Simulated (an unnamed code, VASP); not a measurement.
## HfTe2: VASP beside the unnamed code

One calculation is typed for both programs; each brings its own data sets. How far apart do they land? The cell is taken from a series of runs on this material, whose earlier steps may have relaxed, scaled, displaced or heated it; both programs get it as it stands.

Main program and level: unnamed code; plane waves, with VASP 6.6.1 beside it; PBEsol.

### Step 1. The starting structure

The cell holds 3 atoms: 1 Hf and 2 Te. Its edges and angles: a = 3.880 Å, b = 3.909 Å, c = 30.424 Å, α = 90.0°, β = 90.0°, γ = 119.8°. Vacuum lies along c.

### Step 2. VASP: zone-centre phonons, PBEsol

Second derivatives magnify differences that forces hide, and they need a tight electronic threshold.

Lines of VASP's logs that name or quote its potential files are left out.

File INCAR:

```
SYSTEM = HfTe2
PREC = Accurate
ENCUT = 500
EDIFF = 1E-08
NELM = 120
ISMEAR = 1
SIGMA = 0.2
LREAL = .FALSE.
ALGO = Normal
GGA = PS
NBANDS = 17
LASPH = .TRUE.
LORBIT = 11
LWAVE = .FALSE.
LCHARG = .FALSE.
ISIF = 2
LDIPOL = .TRUE.
IDIPOL = 3
DIPOL = 0.5 0.5 0.329
LVHAR = .TRUE.
IBRION = 8
GGA_COMPAT = .FALSE.
NELMDL = -8
KPAR = 2
```

File POSCAR:

```
HfTe2
1.0
    3.8802843735      0.0000000000      0.0000000000
   -1.9401421868      3.3940290898      0.0000000000
    0.0000000000      0.0000000000     30.4240000000
Hf Te
1 2
Direct
    0.0000000000      0.0000000000      0.3286878780
    0.3323814619      0.6647629238      0.3869394208
    0.6676185381      0.3352370762      0.2704363352
```

File KPOINTS:

```
Automatic mesh
0
Gamma
12 12 1
0 0 0
```

PAW data sets: Hf_pv and Te (PBE family, release 64).

Run with:

```bash
mpirun -np 2 vasp_std
```

Numbers of over 12 decimals in the logs are rounded to 6 here.

What it wrote:

```text
[banner, memory and clock lines left out]
running    2 mpi-ranks, on    1 nodes
 distrk:  each k-point on    1 cores,    2 groups
 distr:  one band on    1 cores,    1 groups

 POSCAR found type information on POSCAR HfTe
 POSCAR found :  2 types and       3 ions
|                                                                             |
|               ----> ADVICE to this user running VASP <----                  |
|                                                                             |
|     You enforced a specific xc type in the INCAR file but a different       |
|     [... a line on the potential file left out ...]
|     I HOPE YOU KNOW WHAT YOU ARE DOING!                                     |
|                                                                             |

 LDA part: xc-table for (Slater+PW92), standard interpolation
 POSCAR, INCAR and KPOINTS ok, starting setup
 FFT: planning ... GRIDC
 FFT: planning ... GRID_SOFT
 FFT: planning ... GRID
 WAVECAR not read
 entering main loop
       N       E                     dE             d eps       ncg     rms          rms(c)
DAV:   1     0.930793726393E+02    0.93079E+02   -0.85178E+03  1822   0.861E+02
DAV:   2    -0.113188290347E+02   -0.10440E+03   -0.10240E+03  1957   0.148E+02
DAV:   3    -0.205688545248E+02   -0.92500E+01   -0.92166E+01  2149   0.439E+01
DAV:   4    -0.208032157464E+02   -0.23436E+00   -0.23410E+00  2392   0.779E+00
DAV:   5    -0.208059819438E+02   -0.27662E-02   -0.27658E-02  2370   0.885E-01
DAV:   6    -0.208060430002E+02   -0.61056E-04   -0.61055E-04  2411   0.911E-02
DAV:   7    -0.208060442432E+02   -0.12430E-05   -0.12429E-05  2363   0.145E-02
DAV:   8    -0.208060442759E+02   -0.32666E-07   -0.32857E-07  2404   0.184E-03    0.445E+01
DAV:   9    -0.199974044085E+02    0.80864E+00   -0.26694E+00  1611   0.703E+00    0.311E+01
DAV:  10    -0.199309818070E+02    0.66423E-01   -0.15547E+00  1884   0.629E+00    0.894E+00
DAV:  11    -0.198671090652E+02    0.63873E-01   -0.28511E-01  1826   0.253E+00    0.818E-01
DAV:  12    -0.198650393252E+02    0.20697E-02   -0.28611E-02  2099   0.840E-01    0.853E-01
DAV:  13    -0.198644107312E+02    0.62859E-03   -0.56435E-03  2016   0.368E-01    0.311E-01
DAV:  14    -0.198644806081E+02   -0.69877E-04   -0.56407E-04  1893   0.118E-01    0.183E-01
[...]
DAV:  23    -0.198651517880E+02   -0.73339E-05   -0.15737E-07  1782   0.953E-04    0.927E-04
DAV:  24    -0.198651560186E+02   -0.42306E-05   -0.11096E-07  1779   0.695E-04    0.400E-04
DAV:  25    -0.198651581762E+02   -0.21576E-05   -0.26342E-08  1719   0.461E-04    0.415E-04
DAV:  26    -0.198651590260E+02   -0.84977E-06   -0.16714E-08  1539   0.271E-04    0.389E-04
DAV:  27    -0.198651593776E+02   -0.35165E-06   -0.25640E-09  1526   0.151E-04    0.146E-04
DAV:  28    -0.198651594154E+02   -0.37788E-07    0.51247E-10  1683   0.460E-05    0.851E-05
DAV:  29    -0.198651594456E+02   -0.30196E-07    0.56086E-10  1332   0.347E-05    0.463E-05
DAV:  30    -0.198651594542E+02   -0.86116E-08    0.66647E-10  1277   0.164E-05
   1 F= -.19865159E+02 E0= -.19864193E+02  d E =-.289916E-02
 Linear response reoptimize wavefunctions to high precision
DAV:   1    -0.198651594566E+02   -0.24365E-08    0.67469E-10  1355   0.967E-06
DAV:   2    -0.198651594566E+02    0.10914E-10    0.67421E-10   926   0.399E-06
 Linear response DOF=           6
 Linear response progress:
  Degree of freedom:   1/  6
       N       E                     dE             d eps       ncg     rms          rms(c)
RMM:   1    -0.215109450436E+00   -0.21511E+00    0.47990E+00  1595   0.132E+01
RMM:   2    -0.224185661820E+00   -0.90762E-02   -0.39848E-02  2254   0.126E+00    0.432E-01
RMM:   3    -0.223800505114E+00    0.38516E-03   -0.22532E-03  3123   0.229E-01    0.130E-01
RMM:   4    -0.223503911826E+00    0.29659E-03   -0.19928E-04  3185   0.683E-02    0.113E-01
RMM:   5    -0.223168559972E+00    0.33535E-03   -0.44284E-05  2947   0.416E-02    0.102E-02
RMM:   6    -0.223133718344E+00    0.34842E-04   -0.50538E-06  3400   0.127E-02    0.227E-03
RMM:   7    -0.223140874447E+00   -0.71561E-05   -0.43675E-07  3099   0.425E-03    0.358E-03
[...]
RMM:  16    -0.223139535619E+00    0.11017E-07    0.38050E-08  3202   0.119E-05    0.181E-06
RMM:  17    -0.223139520777E+00    0.14842E-07    0.27323E-08  3178   0.999E-06    0.659E-06
RMM:  18    -0.223139526670E+00   -0.58933E-08    0.18760E-08  2224   0.798E-06    0.153E-06
 first order change of Fermi-energy   0.13829E-02
 force on displaced ion       1 direction 1 :  -3.832   0.000   0.000
 Linear response progress:
  Degree of freedom:   2/  6
       N       E                     dE             d eps       ncg     rms          rms(c)
RMM:   1    -0.215364469556E+00   -0.21536E+00    0.47905E+00  1590   0.132E+01
RMM:   2    -0.224498681934E+00   -0.91342E-02   -0.39556E-02  2243   0.126E+00    0.425E-01
RMM:   3    -0.224113009728E+00    0.38567E-03   -0.22338E-03  3110   0.230E-01    0.133E-01
RMM:   4    -0.223817787428E+00    0.29522E-03   -0.19645E-04  3165   0.692E-02    0.112E-01
RMM:   5    -0.223502104742E+00    0.31568E-03   -0.41252E-05  3027   0.397E-02    0.152E-02
RMM:   6    -0.223451811042E+00    0.50294E-04   -0.57917E-06  3438   0.133E-02    0.263E-03
RMM:   7    -0.223458946070E+00   -0.71350E-05   -0.92737E-07  3083   0.465E-03    0.281E-03
[...]
RMM:   9    -0.257356483575E+00   -0.74616E-04   -0.21350E-06  2874   0.769E-03    0.631E-03
RMM:  10    -0.257371316226E+00   -0.14833E-04    0.17411E-06  3283   0.329E-03    0.442E-03
RMM:  11    -0.257403275840E+00   -0.31960E-04   -0.94017E-07  2717   0.449E-03    0.225E-03
RMM:  12    -0.257411131561E+00   -0.78557E-05    0.18417E-06  3171   0.144E-03    0.900E-04
RMM:  13    -0.257416922754E+00   -0.57912E-05    0.11276E-06  2976   0.150E-03    0.313E-03
RMM:  14    -0.257415685822E+00    0.12369E-05    0.94028E-07  2902   0.144E-03    0.878E-04
[...]
RMM:  21    -0.257409691723E+00    0.13174E-07    0.54376E-08  3303   0.249E-05    0.309E-05
RMM:  22    -0.257409663682E+00    0.28041E-07    0.47077E-08  3088   0.189E-05    0.122E-05
RMM:  23    -0.257409700720E+00   -0.37038E-07    0.26198E-08  3150   0.135E-05    0.568E-06
RMM:  24    -0.257409733201E+00   -0.32481E-07    0.13879E-08  3009   0.106E-05    0.281E-06
RMM:  25    -0.257409772899E+00   -0.39698E-07    0.10293E-08  2972   0.792E-06    0.313E-06
RMM:  26    -0.257409839071E+00   -0.66171E-07    0.41112E-09  2910   0.802E-06    0.894E-07
RMM:  27    -0.257409865334E+00   -0.26264E-07    0.27034E-09  2429   0.678E-06    0.216E-06
RMM:  28    -0.257409872850E+00   -0.75158E-08    0.25325E-09  2268   0.654E-06    0.133E-06
 first order change of Fermi-energy   0.59931E-01
 force on displaced ion       1 direction 3 :  -0.000   0.144 -14.955
 Linear response progress:
  Degree of freedom:   4/  6
       N       E                     dE             d eps       ncg     rms          rms(c)
RMM:   1    -0.427212793918E-01   -0.42721E-01    0.46294E-02  6154   0.102E+00
RMM:   2    -0.434281044218E-01   -0.70683E-03   -0.22676E-03  4779   0.247E-01    0.277E-01
RMM:   3    -0.435294329087E-01   -0.10133E-03   -0.27454E-04  4456   0.896E-02    0.173E-01
RMM:   4    -0.437185724119E-01   -0.18914E-03   -0.88170E-05  4420   0.515E-02    0.121E-02
RMM:   5    -0.437056897078E-01    0.12883E-04   -0.56319E-06  4632   0.135E-02    0.695E-03
RMM:   6    -0.436922620343E-01    0.13428E-04   -0.92185E-07  4631   0.539E-03    0.289E-03
RMM:   7    -0.436915409795E-01    0.72105E-06   -0.78960E-08  4910   0.155E-03    0.208E-03
RMM:   8    -0.436901905333E-01    0.13504E-05   -0.38275E-09  4675   0.555E-04    0.604E-04
RMM:   9    -0.436905308441E-01   -0.34031E-06   -0.67631E-09  4886   0.201E-04    0.342E-04
RMM:  10    -0.436905511272E-01   -0.20283E-07   -0.17255E-09  4896   0.764E-05    0.834E-05
RMM:  11    -0.436905381128E-01    0.13014E-07    0.29354E-09  4919   0.267E-05    0.319E-05
RMM:  12    -0.436905093601E-01    0.28753E-07   -0.12177E-09  4656   0.129E-05    0.379E-06
RMM:  13    -0.436905069526E-01    0.24076E-08   -0.45033E-09  5062   0.654E-06    0.104E-06
 first order change of Fermi-energy  -0.67884E-03
 force on displaced ion       2 direction 1 :  -3.354   0.004  -0.000
 Linear response progress:
  Degree of freedom:   5/  6
       N       E                     dE             d eps       ncg     rms          rms(c)
RMM:   1    -0.429614636157E-01   -0.42961E-01    0.46844E-02  3568   0.102E+00
RMM:   2    -0.436511815113E-01   -0.68972E-03   -0.22974E-03  2748   0.248E-01    0.279E-01
RMM:   3    -0.437502680661E-01   -0.99087E-04   -0.27708E-04  2549   0.906E-02    0.175E-01
RMM:   4    -0.439417817404E-01   -0.19151E-03   -0.88826E-05  2553   0.521E-02    0.128E-02
RMM:   5    -0.439298316004E-01    0.11950E-04   -0.54572E-06  2712   0.134E-02    0.702E-03
RMM:   6    -0.439164070184E-01    0.13425E-04   -0.90936E-07  2687   0.535E-03    0.287E-03
RMM:   7    -0.439152653755E-01    0.11416E-05   -0.81305E-08  2847   0.151E-03    0.208E-03
RMM:   8    -0.439140574869E-01    0.12079E-05   -0.44224E-09  2758   0.542E-04    0.566E-04
RMM:   9    -0.439143217892E-01   -0.26430E-06   -0.19494E-08  2836   0.188E-04    0.246E-04
RMM:  10    -0.439144279755E-01   -0.10619E-06    0.10031E-09  2810   0.789E-05    0.392E-05
RMM:  11    -0.439144036627E-01    0.24313E-07    0.70991E-09  2923   0.244E-05    0.129E-05
RMM:  12    -0.439143802754E-01    0.23387E-07   -0.17689E-09  2754   0.101E-05    0.779E-06
RMM:  13    -0.439143803998E-01   -0.12442E-09    0.64201E-09  2697   0.557E-06    0.313E-06
 first order change of Fermi-energy   0.14595E-01
 force on displaced ion       2 direction 2 :   0.000  -3.375   0.067
 Linear response progress:
  Degree of freedom:   6/  6
       N       E                     dE             d eps       ncg     rms          rms(c)
RMM:   1    -0.990061363371E-01   -0.99006E-01    0.14579E-02  3696   0.154E+00
RMM:   2    -0.750997759241E-01    0.23906E-01   -0.11821E-02  2941   0.508E-01    0.499E-01
RMM:   3    -0.720702546251E-01    0.30295E-02   -0.90547E-03  2697   0.319E-01    0.248E-01
RMM:   4    -0.717151346867E-01    0.35512E-03   -0.52397E-04  2267   0.103E-01    0.152E-01
RMM:   5    -0.718567671335E-01   -0.14163E-03   -0.92031E-05  2785   0.414E-02    0.271E-02
RMM:   6    -0.719216404259E-01   -0.64873E-04   -0.69645E-06  2791   0.112E-02    0.151E-02
RMM:   7    -0.719896531902E-01   -0.68013E-04   -0.28112E-06  2621   0.642E-03    0.279E-03
RMM:   8    -0.720092478033E-01   -0.19595E-04   -0.50606E-07  2626   0.256E-03    0.198E-03
RMM:   9    -0.720588819965E-01   -0.49634E-04   -0.14414E-06  2589   0.349E-03    0.906E-04
RMM:  10    -0.720672198826E-01   -0.83379E-05   -0.17216E-07  2736   0.115E-03    0.469E-04
RMM:  11    -0.720799219486E-01   -0.12702E-04   -0.49036E-07  2689   0.147E-03    0.321E-04
RMM:  12    -0.720808914261E-01   -0.96948E-06   -0.97293E-08  2696   0.674E-04    0.202E-04
RMM:  13    -0.720826691838E-01   -0.17778E-05   -0.14539E-07  2767   0.694E-04    0.988E-05
RMM:  14    -0.720819744849E-01    0.69470E-06   -0.58917E-08  2839   0.387E-04    0.744E-05
RMM:  15    -0.720805533599E-01    0.14211E-05    0.63562E-10  2785   0.279E-04    0.373E-05
RMM:  16    -0.720799506073E-01    0.60275E-06   -0.33044E-09  2811   0.117E-04    0.208E-05
RMM:  17    -0.720795154843E-01    0.43512E-06   -0.21018E-09  2743   0.757E-05    0.204E-05
RMM:  18    -0.720792795553E-01    0.23593E-06   -0.96469E-09  2728   0.335E-05    0.774E-06
RMM:  19    -0.720792467150E-01    0.32840E-07    0.45396E-09  2620   0.107E-05    0.582E-06
RMM:  20    -0.720792473661E-01   -0.65108E-09    0.43449E-09  2530   0.100E-05    0.425E-06
 first order change of Fermi-energy   0.16872E+00
 force on displaced ion       2 direction 3 :  -0.000   0.079  -7.118
 Linear response finished
```

From OUTCAR (step 2):

```text
ion  position               nearest neighbor table
   1  0.000  0.000  0.329-   3 2.86   2 2.86   3 2.86   2 2.86   3 2.87   2 2.87
   2  0.332  0.665  0.387-   1 2.86   1 2.86   1 2.87
   3  0.668  0.335  0.270-   1 2.86   1 2.86   1 2.87

  LATTYP: Found a base centered orthorhombic cell.
 ALAT       =     3.8802843735
 B/A-ratio  =     1.7493713157
 C/A-ratio  =     7.8406624545

 Subroutine GETGRP returns: Found  4 space group operations
 (whereof  2 operations were pure point group operations)

The static configuration has the point symmetry C_1h.
 The point group associated with its full space group is C_2h.

 Found     43 irreducible k-points:

   k-points           NKPTS =     43   k-points in BZ     NKDIM =     43   number of bands    NBANDS=     17

   dimension x,y,z NGX =    28 NGY =   30 NGZ =  224
   dimension x,y,z NGXF=    56 NGYF=   60 NGZF=  448

   ENCUT  =  500.0 eV  36.75 Ry    6.06 a.u.   7.07  7.13 55.47*2*pi/ulx,y,z

   NELECT =      22.0000    total number of electrons

 k-points in reciprocal lattice and weights: Automatic mesh
   0.00000000  0.00000000  0.00000000       0.007
   0.08333333  0.00000000  0.00000000       0.028
   0.16666667  0.00000000  0.00000000       0.028
   0.25000000  0.00000000  0.00000000       0.028
   0.33333333  0.00000000  0.00000000       0.028
   0.41666667  0.00000000  0.00000000       0.028
   0.50000000  0.00000000  0.00000000       0.014
   0.00000000  0.08333333  0.00000000       0.014
   0.08333333  0.08333333  0.00000000       0.028
[...]
0.16666667  0.41666667  0.00000000       0.014
   0.00000000  0.50000000  0.00000000       0.007

 dipolmoment           0.000000      0.000000      0.000000 electrons x Angstroem

 average (electrostatic) potential at core
       1 -45.4199       2 -96.2434       3 -96.2434

  Total       -0.1132243     -0.4291425     -0.0496360      0.0000000     -0.0008313      0.0000000
  in kB       -0.4527461     -1.7159977     -0.1984778      0.0000000     -0.0033239      0.0000000
  external PRESSURE =      -0.7890739 kB  Pullay stress =       0.0000000 kB

  energy-cutoff  :      500.00
  volume of cell :      400.68
      direct lattice vectors                 reciprocal lattice vectors
     3.880284373  0.000000000  0.000000000     0.257713070  0.147317535  0.000000000
    -1.940142187  3.394029090  0.000000000     0.000000000  0.294635070  0.000000000
     0.000000000  0.000000000 30.424000000     0.000000000  0.000000000  0.032868788

 POSITION                                       TOTAL-FORCE (eV/Angst)
 -----------------------------------------------------------------------------------
      0.00000      0.00000     10.00000         0.000000      0.000000      0.000000
     -0.00000      2.25622     11.77224         0.000000     -0.000117     -0.012008
      1.94014      1.13780      8.22776        -0.000000      0.000117      0.012008
 -----------------------------------------------------------------------------------
    total drift:                                0.000000     -0.000000      0.000014

 Eigenvectors and eigenvalues of the dynamical matrix
 ----------------------------------------------------

   1 f  =    5.489334 THz    34.490502 2PiTHz  183.104471 cm-1    22.702051 meV
             X         Y         Z           dx          dy          dz
      0.000000  0.000000 10.000000    -0.000000    0.012521   -0.826171
     -0.000000  2.256225 11.772245     0.000000   -0.007085    0.398237
      1.940142  1.137804  8.227755     0.000000   -0.007085    0.398237

   2 f  =    4.232282 THz    26.592210 2PiTHz  141.173720 cm-1    17.503303 meV
             X         Y         Z           dx          dy          dz
      0.000000  0.000000 10.000000    -0.000000    0.000000    0.000000
     -0.000000  2.256225 11.772245     0.000000   -0.011452    0.707014
      1.940142  1.137804  8.227755    -0.000000    0.011452   -0.707014

   3 f  =    3.032157 THz    19.051607 2PiTHz  101.141885 cm-1    12.539990 meV
             X         Y         Z           dx          dy          dz
      0.000000  0.000000 10.000000     0.000000    0.000000    0.000000
     -0.000000  2.256225 11.772245     0.707107   -0.000000   -0.000000
      1.940142  1.137804  8.227755    -0.707107    0.000000    0.000000

   4 f  =    3.025226 THz    19.008054 2PiTHz  100.910670 cm-1    12.511323 meV
             X         Y         Z           dx          dy          dz
      0.000000  0.000000 10.000000     0.000000   -0.000000   -0.000000
     -0.000000  2.256225 11.772245     0.000000    0.707014    0.011452
      1.940142  1.137804  8.227755    -0.000000   -0.707014   -0.011452

   5 f  =    3.021448 THz    18.984318 2PiTHz  100.784657 cm-1    12.495699 meV
             X         Y         Z           dx          dy          dz
      0.000000  0.000000 10.000000    -0.000000    0.765948    0.015667
     -0.000000  2.256225 11.772245     0.000000   -0.454449   -0.003875
      1.940142  1.137804  8.227755     0.000000   -0.454449   -0.003875

   6 f  =    2.983335 THz    18.744849 2PiTHz   99.513358 cm-1    12.338078 meV
             X         Y         Z           dx          dy          dz
      0.000000  0.000000 10.000000    -0.767773   -0.000000   -0.000000
     -0.000000  2.256225 11.772245     0.453059    0.000000    0.000000
      1.940142  1.137804  8.227755     0.453059    0.000000    0.000000

   7 f/i=    0.003142 THz     0.019744 2PiTHz    0.104820 cm-1     0.012996 meV
             X         Y         Z           dx          dy          dz
      0.000000  0.000000 10.000000     0.640722   -0.000000   -0.000000
     -0.000000  2.256225 11.772245     0.542897   -0.000000   -0.000000
      1.940142  1.137804  8.227755     0.542897   -0.000000   -0.000000

   8 f/i=    0.004848 THz     0.030458 2PiTHz    0.161697 cm-1     0.020048 meV
             X         Y         Z           dx          dy          dz
      0.000000  0.000000 10.000000     0.000000    0.642755    0.002460
     -0.000000  2.256225 11.772245     0.000000    0.541688    0.002085
      1.940142  1.137804  8.227755     0.000000    0.541688    0.002085

   9 f/i=    0.540809 THz     3.398000 2PiTHz   18.039432 cm-1     2.236604 meV
             X         Y         Z           dx          dy          dz
      0.000000  0.000000 10.000000    -0.000000    0.005748   -0.563197
     -0.000000  2.256225 11.772245    -0.000000    0.000118   -0.584284
      1.940142  1.137804  8.227755    -0.000000    0.000118   -0.584284

 ELASTIC MODULI CONTR FROM IONIC RELAXATION (kBar)
 Direction    XX          YY          ZZ          XY          YZ          ZX
 --------------------------------------------------------------------------------
 XX         -79.0698    -48.7083   -121.1881      0.0000     46.0189     -0.0000
 YY         -48.7083    -81.2819   -124.1253      0.0000    -42.9091      0.0000
 ZZ        -121.1881   -124.1253   -233.4715      0.0000      1.7830     -0.0000
 XY           0.0000      0.0000      0.0000    -19.5313      0.0000     45.9773
 YZ          46.0189    -42.9091      1.7830      0.0000   -125.8071      0.0000
 ZX          -0.0000      0.0000     -0.0000     45.9773      0.0000   -108.2321
 --------------------------------------------------------------------------------

 vacuum level on the upper side and lower side of the slab         2.276         2.276
```

Energies printed during the response cycles are not total energies of the cell. Harder data sets than Hf_pv exist (the GW ones), and pressures, volumes and forces can shift noticeably with them. The PAW data sets were made with PBE, which is usual practice but a small mismatch for other functionals.

### Going back: the dipole correction in a response run

The input of VASP's phonon run in step 2 combines linear response (IBRION = 8) with the dipole correction (LDIPOL). VASP doesn't warn of that, but in this version the combination can spoil the modes that move atoms along the normal. The modes show it: a free slab can be moved in any direction at no cost, so three of them must be zero, yet only two lie within 10 cm⁻¹ of zero.

The rerun leaves the dipole correction out. Changes to INCAR:

```diff
-LDIPOL = .TRUE.
-IDIPOL = 3
-DIPOL = 0.5 0.5 0.329
-LVHAR = .TRUE.
-KPAR = 2
+KPAR = 8
```

KPAR shares the k points among the ranks. The runs of the test:

| run | LDIPOL |
| --- | --- |
| first run | on |
| rerun | off |
| finite displacements | on |

The modes in cm⁻¹, with imaginary ones negative and each column sorted, so that a row need not be the same vibration throughout:

| no. | first run | rerun | finite displacements |
| --- | --- | --- | --- |
| 1 | -18.0 | -0.2 | -0.1 |
| 2 | -0.2 | -0.1 | 0.0 |
| 3 | -0.1 | 0.0 | 0.0 |
| 4 | 99.5 | 99.5 | 99.5 |
| 5 | 100.8 | 100.8 | 100.7 |
| 6 | 100.9 | 100.9 | 101.0 |
| 7 | 101.1 | 101.1 | 101.1 |
| 8 | 141.2 | 141.2 | 141.1 |
| 9 | 183.1 | 180.5 | 180.6 |

Finite displacements (IBRION = 6) are an independent check, and do work with the dipole correction. Row by row, the rerun and that check differ by at most 0.2 cm⁻¹. The first run was on 2 MPI ranks of Intel Xeon 6975P-C (Granite Rapids), shared host. The new runs used another build of VASP 6.6.1, on 8 MPI ranks of AMD EPYC (Zen 3) in a virtual machine, shared host.

Row by row, the first run and the rerun differ most at no. 1 (-18.0 against -0.2 cm⁻¹). These values supersede the first ones. Other numbers and conclusions above still rest on the first settings, and may be off too.

[end of part 1 of 2]

[Lines on the potential files, build, host, timing and source positions are cut from VASP's logs without a mark.]

[Logs are printed without paths, hosts, clocks, repeated set-up lines and the standing remarks that a program may print on its own settings, such as how far it seeks lower states.]

[Hosts, paths, dates, database ids (printed as entryN), source tags and the programs' standing remarks are cut or masked in the printed files.]

[VASP runs that did not converge can be left out without a line of their own.]
